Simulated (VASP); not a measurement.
# TiO2 (Fm-3m) in VASP: notebook, part 2 of 2

VASP 6.6.1. Earlier steps stand in the parts before.

## 3. G0W0 quasiparticle levels, PBE

Contents of POSCAR:

```
TiO2
1.0
    0.0000000000      2.3968272579      2.3968272579
    2.3968272579      0.0000000000      2.3968272579
    2.3968272579      2.3968272579      0.0000000000
Ti O
1 2
Direct
    0.0000000000      0.0000000000      0.0000000000
    0.2500000000      0.2500000000      0.2500000000
    0.7500000000      0.7500000000      0.7500000000
```

Contents of INCAR.step1:

```
ALGO     = Normal         # electronic algorithm
EDIFF    = 1E-8           # SCF threshold, eV
ENCUT    = 500            # plane-wave cutoff, eV
GGA      = PE             # functional
ISMEAR   = 0              # smearing method
LASPH    = True           # aspherical terms in the spheres
LCHARG   = False          # write CHGCAR
LREAL    = False          # projectors in reciprocal space
LWAVE    = True           # write WAVECAR
NELM     = 80             # most SCF steps
PREC     = Accurate       # precision mode
SIGMA    = 0.01           # smearing width, eV
```

Contents of INCAR.step2:

```
ALGO     = Exact          # electronic algorithm
EDIFF    = 1E-8           # SCF threshold, eV
ENCUT    = 500            # plane-wave cutoff, eV
GGA      = PE             # functional
ISMEAR   = 0              # smearing method
ISTART   = 1            
LASPH    = True           # aspherical terms in the spheres
LCHARG   = False          # write CHGCAR
LOPTICS  = True           # frequency-dependent dielectric function
LREAL    = False          # projectors in reciprocal space
LWAVE    = True           # write WAVECAR
NBANDS   = 72             # bands
NELM     = 1              # most SCF steps
PREC     = Accurate       # precision mode
SIGMA    = 0.01           # smearing width, eV
```

Contents of INCAR.step3:

```
ALGO     = EVGW0          # electronic algorithm
EDIFF    = 1E-8           # SCF threshold, eV
ENCUT    = 500            # plane-wave cutoff, eV
ENCUTGW  = 80.0           # cutoff of the response function
GGA      = PE             # functional
ISMEAR   = 0              # smearing method
ISTART   = 1            
LASPH    = True           # aspherical terms in the spheres
LCHARG   = False          # write CHGCAR
LREAL    = False          # projectors in reciprocal space
LWAVE    = False          # write WAVECAR
NBANDS   = 72             # bands
NBANDSGW = 20           
NELMGW   = 1            
NOMEGA   = 48             # frequency points
PREC     = Accurate       # precision mode
PRECFOCK = Fast         
SIGMA    = 0.01           # smearing width, eV
```

Contents of KPOINTS:

```
k-points
0
Gamma
  4 4 4
```

Potentials or basis: VASP PAW PBE potentials, release 64 (Ti_sv_GW, O_GW).

Command:

```bash
> cat potpaw_PBE.64/Ti_sv_GW/POTCAR potpaw_PBE.64/O_GW/POTCAR > POTCAR
> cp INCAR.step1 INCAR
> mpirun -np 1 vasp_std > vasp.out
> cp INCAR.step2 INCAR
> mpirun -np 1 vasp_std > vasp.out
> cp INCAR.step3 INCAR
> mpirun -np 1 vasp_std > vasp.out
```

OUTCAR:

```text
EDIFF = 1E-8
   ENCUT = 500
   ENCUTGW = 80.0
   GGA = PE
   ISMEAR = 0
   ISTART = 1
   LASPH = True
   LREAL = False
   NELMGW = 1
   PREC = Accurate
   PRECFOCK = Fast

 ion  position               nearest neighbor table
   1  0.000  0.000  0.000-   3 2.08   3 2.08   3 2.08   2 2.08   3 2.08   2 2.08   2 2.08   2 2.08

   2  0.250  0.250  0.250-   1 2.08   1 2.08   1 2.08   1 2.08
   3  0.750  0.750  0.750-   1 2.08   1 2.08   1 2.08   1 2.08

  LATTYP: Found a face centered cubic cell.
 ALAT       =     4.7936545158

  Lattice vectors:

 A1 = (   0.0000000000,   2.3968272579,   2.3968272579)
 A2 = (   2.3968272579,   0.0000000000,   2.3968272579)
 A3 = (   2.3968272579,   2.3968272579,   0.0000000000)

Analysis of symmetry for initial positions (statically):
=====================================================================
 Subroutine PRICEL returns:
 Original cell was already a primitive cell.

 Routine SETGRP: Setting up the symmetry group for a
 face centered cubic supercell.

 Subroutine GETGRP returns: Found 48 space group operations
 (whereof 48 operations were pure point group operations)
 out of a pool of 48 trial point group operations.
[... 122 lines left out ...]
  Fermi-wavevector in a.u.,A,eV,Ry     =   1.563742  2.955044 33.270189  2.445290
  Thomas-Fermi vector in A             =   2.666469
   LORBIT       =      0    0 simple, 1 ext, 2 COOP (PROOUT), +10 PAW based schemes
   GGA     = PE    functional components
   LHFCALC =     T    Hartree Fock is set to
   PRECFOCK=fast      Normal, Fast or Accurate (Low or Medium for compatibility)
   ENCUT4O =  -1.0   cutoff for four orbital integrals eV
   NKREDX  =     1    reduce k-point grid by
   NKREDY  =     1    reduce k-point grid by
   NKREDZ  =     1    reduce k-point grid by
   AEXX    =    1.0000 exact exchange contribution
   HFSCREEN=    0.0000 screening length (either q_TF or 0.3 A-1)
   HFSCREENC=   0.0000 screening length for correlation (either q_TF or 0.3 A-1)
   ENCUTFOCK=  -1.0 apply spherical cutoff to Coloumb kernel
   IVDW    =     0    specifies the selected vdW correction
   LEPSILON=     F    determine dielectric tensor
   LRPA    =     F    only Hartree local field effects (RPA)
   LRPAFORCE           =     F    calculate RPA forces
   ENCUTGW             =  80.0    cutoff for response function in eV
   ENCUTGWSOFT         =  64.0    soft cutoff for Coulomb kernel in GW response function in eV
   ENCUTLF             =  -1.0    cutoff for local field effects
   NELMGW              =     1    number of iterations in solving QP/BSE equation
   NELMHF              =     1    number of iterations in the inner HF iteration
   NKREDLFX            =     1    NKREDLFY  =   1   NKREDLFZ  =   1
 non-spin polarized calculation
 Gauss-broadening in eV      SIGMA  =   0.01
  energy-cutoff  :      500.00
  volume of cell :       27.54
 maximum number of plane-waves:       725
 NGX is ok and might be reduce to    28
  NGX = 14; NGY = 14; NGZ = 14
   NGX = 13   NGY = 13   NGZ = 13
 maximum number of plane-waves:        59
 NGX is ok and might be reduce to    10

 QP shifts <psi_nk| G(iteration)W_0 |psi_nk>: iteration 1
 for sc-GW calculations column KS-energies equals QP-energies in previous step
 and V_xc(KS)=  KS-energies - (<T + V_ion + V_H > + <T+V_H+V_ion>^1  + <V_x>^1)

 k-point   1 :       0.0000    0.0000    0.0000
  band No.  KS-energies  QP-energies   sigma(KS)   V_xc(KS)     V^pw_x(r,r')   Z            occupation Imag(sigma)

      1     -50.3638     -52.3456     -28.2657     -24.9370     -41.6328       0.5954       2.0000       1.5921
      2     -26.4532     -27.2179     -25.3983     -24.2290     -34.5768       0.6539       2.0000       1.0328
      3     -26.4532     -27.2179     -25.3983     -24.2290     -34.5768       0.6539       2.0000       1.0328
      4     -26.4532     -27.2179     -25.3983     -24.2290     -34.5768       0.6539       2.0000       1.0328
      5     -12.3776     -13.5431     -20.4658     -18.7116     -30.6069       0.6644       2.0000       1.7501
      6      -8.5454     -10.0094     -23.0623     -20.9987     -32.1672       0.7094       2.0000       1.2632
[... 167 lines left out ...]
      6     -10.2524     -11.5431     -22.0408     -20.1350     -31.4888       0.6772       2.0000       1.3909
[... 12 lines left out ...]
     19      23.4093      24.7216     -13.8904     -15.5098      -7.6230       0.8103       0.0000      -0.8551
     20      23.9380      25.0215     -12.7243     -14.0247      -6.6111       0.8332       0.0000      -1.0120
```

OUTCAR.step1:

```text
EDIFF = 1E-8
   ENCUT = 500
   GGA = PE
   ISMEAR = 0
[... 360 lines left out ...]
      0.00000      0.00000      0.00000         0.000000      0.000000      0.000000
      1.19841      1.19841      1.19841         0.000000     -0.000000     -0.000000
      3.59524      3.59524      3.59524        -0.000000      0.000000     -0.000000
 -----------------------------------------------------------------------------------
    total drift:                               -0.000000      0.000000      0.000000

  FREE ENERGIE OF THE ION-ELECTRON SYSTEM (eV)
  ---------------------------------------------------
  free  energy   TOTEN  =       -28.3265231811 eV

  energy  without entropy=      -28.3265231811  energy(sigma->0) =      -28.32652318
```

It took 4.1 min on 1 thread of Intel Xeon 8259CL, shared host; peak memory 0.25 GiB.

What came out:

```
Band gap on the k mesh, mean-field level : 1.14 eV, indirect (least direct gap 1.85 eV)
Quasiparticle gap                        : 2.50 eV
Least direct quasiparticle gap           : 3.23 eV
```

Caveat: the k points lie up to 0.57 Å⁻¹ apart; screening cutoff and mesh are small and nothing is extrapolated, so the quasiparticle values aren't converged. A k mesh can miss the band edges.

Checking the settings:

The output of the VASP run above holds a warning:

```
Automatic setting of frequency mesh for GW failed. Frequency mesh
properly not suitable for determining QP energies. Consider
increasing number of kpoints.
```

The frequency grid, with NOMEGA = 48 and OMEGAMAX left to VASP, is too coarse for a Kohn–Sham gap of 1.14 eV. The warning speaks of k-points, but it appears when OMEGAMAX/NOMEGA is more than about half the Kohn–Sham gap, and a denser frequency grid ends it on the same k mesh.

So the calculation was run again with these lines in the INCAR, all else as before:

```
NOMEGA = 96
OMEGAMAX = 30
```

The warning no longer appears. A third run, with NOMEGA = 192, tests whether that is enough.

|  | first run | second run | third run |
| --- | --- | --- | --- |
| quasiparticle gap (eV) | 2.50 | 2.29 | 2.24 |
| least direct quasiparticle gap (eV) | 3.23 | 2.97 | 2.93 |

The coarse grid made the gap 0.21 eV wider than the second run's. Refining further moves it by only 0.05 eV, so about 2.24 eV is the value to keep from these settings. The k mesh, the bands and the response cutoff are unchanged, so this says nothing about their convergence.

All runs used VASP 6.6.1, the later ones in a build with local bug fixes that don't change this comparison. The second took 118 s on one core of an Intel Xeon Platinum 8259CL, on a shared host.
